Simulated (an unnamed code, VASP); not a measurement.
# InGa2N3: VASP beside the unnamed code, part 2 of 2

Wanted: the spread between two codes on one cell, functional and k mesh. The cell is taken from a series of runs on this material, whose earlier steps may have relaxed, scaled, displaced or heated it; both programs get it as it stands.

VASP 6.6.1 and the unnamed code.

So far: The starting structure; VASP: G0W0 gap, PBE, DFT+U.

## Step 3: unnamed code: G0W0 gap, PBE, DFT+U

Level of this step: the unnamed code beside VASP: G0W0 on Kohn-Sham DFT, plane waves, PBE, DFT+U (unnamed code).

The unnamed code runs on its PAW soft_1 files.

The same cell, functional and mesh now go to the unnamed code, which takes its cutoff from its data sets.

The input, input.yaml:

```yaml
crystal:
  lattice:
    - [5.0043409607, -2.8865205108, 0.0]
    - [5.0043409607, 2.8865205108, 0.0]
    - [0.0, 0.0, 5.390303]
  atoms:
    - { symbol: In, position: [0.325265, 0.674735, 0.989696] }
    - { symbol: In, position: [0.674735, 0.325265, 0.489696] }
    - { symbol: Ga, position: [0.007088, 0.333852, 0.992575] }
    - { symbol: Ga, position: [0.666148, 0.992912, 0.992575] }
    - { symbol: Ga, position: [0.992912, 0.666148, 0.492575] }
    - { symbol: Ga, position: [0.333852, 0.007088, 0.492575] }
    - { symbol: "N", position: [0.026825, 0.333679, 0.358883] }
    - { symbol: "N", position: [0.666321, 0.973175, 0.358883] }
    - { symbol: "N", position: [0.973175, 0.666321, 0.858883] }
    - { symbol: "N", position: [0.333679, 0.026825, 0.858883] }
    - { symbol: "N", position: [0.307445, 0.692555, 0.395389] }
    - { symbol: "N", position: [0.692555, 0.307445, 0.895389] }
kpoints:
  mp_grid: { grid: [3, 3, 2] }
hamiltonian:
  xc: pbe
  hubbard:
    projectors: ortho-atomic
    sites: [{ species: Ga, l: d, u_eff: 4.0 }]
  pseudopotentials: { kind: paw, paw: { folder: soft_1 } }
scf:
  occupations: { method: fixed }
gw:
  n_empty_bands: 649
  ecut_chi: 150.0
  qp_bands: [v4, c4]
  qp_kpoints: band_edges
  screening: { model: contour_deformation }
```

Run with:

```
$ dft run input.yaml --threads 2 --pin off --max-ram 92160MiB --backend cuda --events-out ev --progress --plain --runs-dir out --devices 1 --max-vram 13GiB
```

Numbers of over 12 decimals in the logs are rounded to 6 here.

Log:

```text
GPUs: using 1 of 1 available (devices: 1).
Engine: dft, x86_64-unknown-linux-gnu
Pseudopotentials: kind: paw
Pseudopotential: In, paw, valence charge 13, recommended cutoff 420 eV (normal), soft_1/In.paw
Pseudopotential: Ga, paw, valence charge 13, recommended cutoff 420 eV (normal), soft_1/Ga.paw
Pseudopotential: N, paw, valence charge 5, recommended cutoff 420 eV (normal), soft_1/N.paw
Functional definition: PBE
  parameter kappa = 0.804
  parameter beta = 0.066725
  exchange = pbe_x(kappa = kappa, mu = beta*pi^2/3)
  correlation = pbe_c(beta = beta)
device memory: the entry about to start is reckoned to put 2.4 GiB on a device that reports 43.3 GiB free (of which the cap on the GPU budget leaves the run 13.0 GiB)
GPU FFT provider: cuFFT
GPU libraries: cuBLAS 13.8.2, cuFFT 12.4.0, cuSOLVER 12.3.4
Crystal: 12 atoms, lattice volume = 155.727 Å³
Basis set: ecut = 420 eV, 3007 PW (Γ)
Bands: 66, of which v1, the nominal top of the filled ones, is band 54 counted from 1 (53 counted from 0)
Symmetry: 4 space group operations
Space group: Cmc21 (ITA 36), of the structure as read, at distance tolerance 5.4e-5 Å
k-points: 8 of 18
Non-local potential: In, projectors of the file, l = 0: 2, l = 1: 2, l = 2: 2, l = 3: 1
Non-local potential: Ga, projectors of the file, l = 0: 2, l = 1: 2, l = 2: 3, l = 3: 1
Non-local potential: N, projectors of the file, l = 0: 2, l = 1: 2, l = 2: 1
PAW form: soft (Blöchl's): semilocal exchange-correlation on the pseudo side does not see the compensation charge
PAW one-centre angular grid: In, 590 points (default); XC on 64 Gauss nodes
PAW one-centre angular grid: Ga, 590 points (default); XC on 64 Gauss nodes
PAW one-centre angular grid: N, 110 points (default); XC on 64 Gauss nodes
Initial density: superposition of atomic densities (chi_scale 0.1, normalization cell, long waves of neutral atoms under a Hubbard term (reshape's long-wave potential 0.03 eV rms, cloud 2.13 Å wide))
Initial wavefunctions: pseudopotential atomic-orbital guess
GPU buffer pool allocated for 64000 grid points (all kernels)
GPU transforms: local potential and band sums: pruned to the plane-wave sphere, on 40×40×40
Functional: x = pbe(κ = 0.804, μ = 0.219515), c = pbe(β = 0.066725)
SCF iter   1: F=—  HF=-28638.422466 eV  |F-HF|=—  |Δ(HF+E_count)|=         —  Δρ=9.51e-2  dr2=1.40e1  ethr=3.10e-3  ⟨swp⟩=4.9  Hψ=1522  notcnv=0  defer=75
preconditioner: auto → Resta (q_TF=auto, 2.567 Å⁻¹)  ε∞=4.4  [insulator: Δε(μ)=1.731 eV  Ē_g=16.710 eV  n_scr=46 (ndim 8)  ℏωp=30.9 eV  f_vac=0.000  ε∞_Penn≈4.4]
SCF iter   2: F=—  HF=-28635.039238 eV  |F-HF|=—  |Δ(HF+E_count)|=    3.38e0  Δρ=4.10e-2  dr2=1.39e0  ethr=3.10e-3  ⟨swp⟩=2.6  Hψ=848  notcnv=0  defer=70
SCF iter   3: F=—  HF=-28634.836023 eV  |F-HF|=—  |Δ(HF+E_count)|=   2.03e-1  Δρ=1.72e-2  dr2=3.50e-1  ethr=1.29e-3  ⟨swp⟩=2.0  Hψ=501  notcnv=0  defer=80
SCF iter   4: F=—  HF=-28634.789919 eV  |F-HF|=—  |Δ(HF+E_count)|=   4.61e-2  Δρ=2.67e-3  dr2=1.40e-2  ethr=3.24e-4  ⟨swp⟩=2.5  Hψ=782  notcnv=0  defer=80
SCF iter   5: F=—  HF=-28634.791636 eV  |F-HF|=—  |Δ(HF+E_count)|=   1.72e-3  Δρ=2.19e-3  dr2=4.88e-3  ethr=1.29e-5  ⟨swp⟩=2.0  Hψ=933  notcnv=0  defer=80
SCF iter   6: F=—  HF=-28634.794211 eV  |F-HF|=—  |Δ(HF+E_count)|=   2.57e-3  Δρ=9.51e-4  dr2=1.12e-3  ethr=4.52e-6  ⟨swp⟩=2.0  Hψ=933  notcnv=0  defer=80
SCF iter   7: F=—  HF=-28634.794817 eV  |F-HF|=—  |Δ(HF+E_count)|=   6.06e-4  Δρ=2.18e-4  dr2=8.50e-5  ethr=1.03e-6  ⟨swp⟩=2.0  Hψ=785  notcnv=0  defer=80
SCF iter   8: F=—  HF=-28634.794908 eV  |F-HF|=—  |Δ(HF+E_count)|=   9.10e-5  Δρ=1.10e-4  dr2=2.15e-5  ethr=7.87e-8  ⟨swp⟩=2.0  Hψ=797  notcnv=0  defer=54
SCF iter   9: F=—  HF=-28634.794910 eV  |F-HF|=—  |Δ(HF+E_count)|=   1.84e-6  Δρ=3.38e-5  dr2=1.71e-6  ethr=1.99e-8  ⟨swp⟩=2.9  Hψ=928  notcnv=0  defer=62
SCF iter  10: F=-28634.794912 eV  HF=-28634.794911 eV  |F-HF|=6.75e-8  |Δ(HF+E_count)|=   1.19e-6  Δρ=6.72e-6  dr2=7.33e-8  ethr=9.26e-11  ⟨swp⟩=9.6  Hψ=2230  notcnv=0
SCF 1 converged in 10 iterations: F = -28634.794912 eV  dr2 = 7.33e-8
  greatest PAW one-centre occupation: 0.995 electrons in one spin orbital (limit 2), on the Ga atom at site 4 (counted from 0), in its partial waves of l = 2
device memory: the entry about to start is reckoned to put 3.0 GiB on a device that reports 43.3 GiB free (of which the cap on the GPU budget leaves the run 13.0 GiB)
NSCF: frozen V_eff on 8 k-points
the band table was solved once the SCF had ended and its energy, with any forces and stress, was formed, with the checks that follow a solve (1395 applications of the Hamiltonian). They found nothing against the state; the energy, forces and stress were not computed again (output.eigenvalues in the input reference)
device memory: the entry about to start is reckoned to put 6.3 GiB on a device that reports 43.4 GiB free (of which the cap on the GPU budget leaves the run 13.0 GiB)
NSCF: frozen V_eff on 8 k-points
G₀W₀ screening: q 1/8
[... further progress lines ...]
[...]
E_paw        = -17178.983488  (= ΣΔE_a)
  E_vpaw       = -2348.056428  (= ΣTr[D̂ρ^β])
  E_aug_tail   = 0.004690  (compensation charges beyond the density's cutoff)
  E_ewald      = -9101.887418
  E_smearing   = -0.000000  (= −TS)
  E_closure    = -0.000000  (closes the sum)
  Σ components = -28634.794912   (vs F -28634.794912, Δ=0.00e0)
--- Band table (eV; the first three rows and the last of 8) ---
  k-point 0: bands = [... 50 lower, 8.4725, 9.3179, 9.3508, 9.3527, 10.2713, 12.8027, 14.5664, 14.6008, ... 8 higher]
  k-point 1: bands = [... 50 lower, 8.8825, 8.8825, 8.8970, 8.8970, 12.6574, 12.6574, 15.0661, 15.0661, ... 8 higher]
  k-point 2: bands = [... 50 lower, 8.0080, 8.2078, 8.9542, 8.9835, 12.1578, 13.7915, 14.5701, 14.8478, ... 8 higher]
  k-point 7: bands = [... 50 lower, 8.0736, 8.0736, 8.1399, 8.1399, 13.3349, 13.3349, 13.8991, 13.8991, ... 8 higher]
Occupation matrices written to <dir>
--- G₀W₀: contour deformation, 7 samples at zero and on the imaginary axis and 1 off it, 18 q-points, 649 empty bands' worth ---
  eigenvalues of the whole cell's RPA ε∞ on this k-mesh (on a slab, of 1 + 4πα/V) = 15.9413, 15.9856, 16.0418; static W/v taken at q = 0 is 0.062544
  bands read: the sum over 703 bands ends inside a degenerate multiplet in 4 slots, whose members it reads at an even weight; the widest, k=1: bands 703 to 704 (counted from 1) at 1/2 each
  gw.qp_kpoints: band_edges: 7 of 8 stored k-points solved, in 1 pass; an edge of the gap read off the rows below is read off those points alone
    valence top: of the k-points left out ik 5 came nearest to being solved in a further pass, in band 53 (counted from 1, as in the quasiparticle table): it holds the edge there only if its correction is more favourable than any solved in that band by at least 0.915 eV; those differ by 0.110 eV
    conduction bottom: of the k-points left out ik 5 came nearest to being solved in a further pass, in band 57 (counted from 1, as in the quasiparticle table): it holds the edge there only if its correction is more favourable than any solved in that band by at least 3.422 eV; those differ by 0.436 eV
    ik  band        ε_KS         Σx   Σc(E_QP)       V_xc       Z   E_QP_lin       E_QP  E_QP is
     0    51      8.4725   -22.0333     3.2049   -18.3663  0.7075     7.9950     8.0103  root
     0    52      9.3179   -22.8284     3.0899   -19.3491  0.7088     8.9184     8.9285  root
     0    53      9.3508   -22.9142     2.9535   -19.5907  0.7105     8.9720     8.9808  root
     0    54      9.3527   -22.8689     2.9436   -19.5543  0.7107     8.9729     8.9818  root
     0    55     10.2713   -11.5069    -3.5690   -15.3304  0.7443    10.5295    10.5258  root
     0    56     12.8027   -10.1391    -4.5052   -14.9948  0.7503    13.1611    13.1531  root
     0    57     14.5664    -7.1036    -4.3859   -11.5242  0.7585    14.6011    14.6010  root
     0    58     14.6008    -7.3010    -4.4171   -11.7798  0.7564    14.6626    14.6624  root
     1    51      8.8825   -22.4856     3.1158   -18.9457  0.7091     8.4461     8.4584  root
     1    52      8.8825   -22.4856     3.1158   -18.9457  0.7091     8.4461     8.4584  root
     1    53      8.8970   -22.4560     3.1107   -18.9216  0.7091     8.4610     8.4733  root
     1    54      8.8970   -22.4560     3.1107   -18.9216  0.7091     8.4610     8.4733  root
     1    55     12.6574   -11.1196    -4.2059   -15.7044  0.7368    13.0457    13.0363  root
     1    56     12.6574   -11.1196    -4.2059   -15.7044  0.7368    13.0457    13.0363  root
     1    57     15.0661    -9.0613    -4.8674   -14.2887  0.7450    15.4350    15.4261  root
     1    58     15.0661    -9.0613    -4.8674   -14.2887  0.7450    15.4350    15.4261  root
     2    51      8.0080   -21.5315     3.3168   -17.7068  0.7050     7.4802     7.5001  root
     2    52      8.2078   -21.5217     3.2067   -17.8438  0.7048     7.7202     7.7366  root
     2    53      8.9542   -22.4875     3.0691   -19.0038  0.7092     8.5279     8.5396  root
     2    54      8.9835   -22.4760     3.1543   -18.8994  0.7081     8.5489     8.5612  root
     2    55     12.1578   -12.1962    -3.7494   -16.2919  0.7306    12.5118    12.5041  root
     2    56     13.7915   -11.0080    -4.6957   -16.1584  0.7296    14.2613    14.2462  root
     2    57     14.5701   -10.4125    -4.8367   -15.7192  0.7334    15.0564    15.0401  root
     2    58     14.8478   -10.0003    -4.8178   -15.2474  0.7325    15.2896    15.2771  root
[...]
7    51      8.0736   -21.4430     3.2894   -17.6573  0.7045     7.5586     7.5773  root
     7    52      8.0736   -21.4430     3.2894   -17.6573  0.7045     7.5586     7.5773  root
     7    53      8.1399   -21.3259     3.2347   -17.6115  0.7034     7.6430     7.6602  root
     7    54      8.1399   -21.3259     3.2347   -17.6115  0.7034     7.6430     7.6602  root
     7    55     13.3349    -9.4889    -4.4212   -14.1823  0.7440    13.6117    13.6071  root
     7    56     13.3349    -9.4889    -4.4212   -14.1823  0.7440    13.6117    13.6071  root
     7    57     13.8991    -8.8274    -4.4686   -13.5433  0.7483    14.1500    14.1463  root
     7    58     13.8991    -8.8274    -4.4686   -13.5433  0.7483    14.1500    14.1463  root
```

It took 20 s on 1 × NVIDIA H100 80GB HBM3 (shared by up to 6 runs) with 2 threads of AMD EPYC 7R13 (Zen 3), shared host; peak memory 2 GiB.

## Step 4: Differences

Known differences besides the potentials themselves: U acts on the PAW sphere in VASP and on atomic orbitals in the unnamed code, so only states and trends compare; fixed occupations in the unnamed code, narrow Gaussian smearing in VASP; the cutoff is 420 eV in the unnamed code and 450 eV in VASP; the unnamed code integrates over frequency by contour deformation, VASP on a grid of NOMEGA points; the unnamed code's G0W0 levels solve the quasiparticle equation, VASP's are linearised. Total energies have different zeros and are not compared.

The two programs side by side:

```tsv
quantity	unnamed code	VASP	difference
G0W0 gap on the mesh (eV)	1.54	1.64	-0.09
Kohn-Sham gap under it (eV)	0.92	1.07	-0.16
```

## Step 5: What came out

```
difference in G0W0 gap on the mesh (G0W0 gap, PBE, DFT+U) : -0.094 eV
```

What this shows: The difference in G0W0 gap on the mesh is -0.094 eV (G0W0 gap, PBE, DFT+U). How closely two codes agree says nothing of how well the functional describes the real material.

[Lines on the potential files, build, host, timing and source positions are cut from VASP's logs without a mark.]

[Logs are printed without paths, hosts, clocks, repeated set-up lines and the standing remarks that a program may print on its own settings, such as how far it seeks lower states.]

[Hosts, paths, dates, database ids (printed as entryN), source tags and the programs' standing remarks are cut or masked in the printed files.]
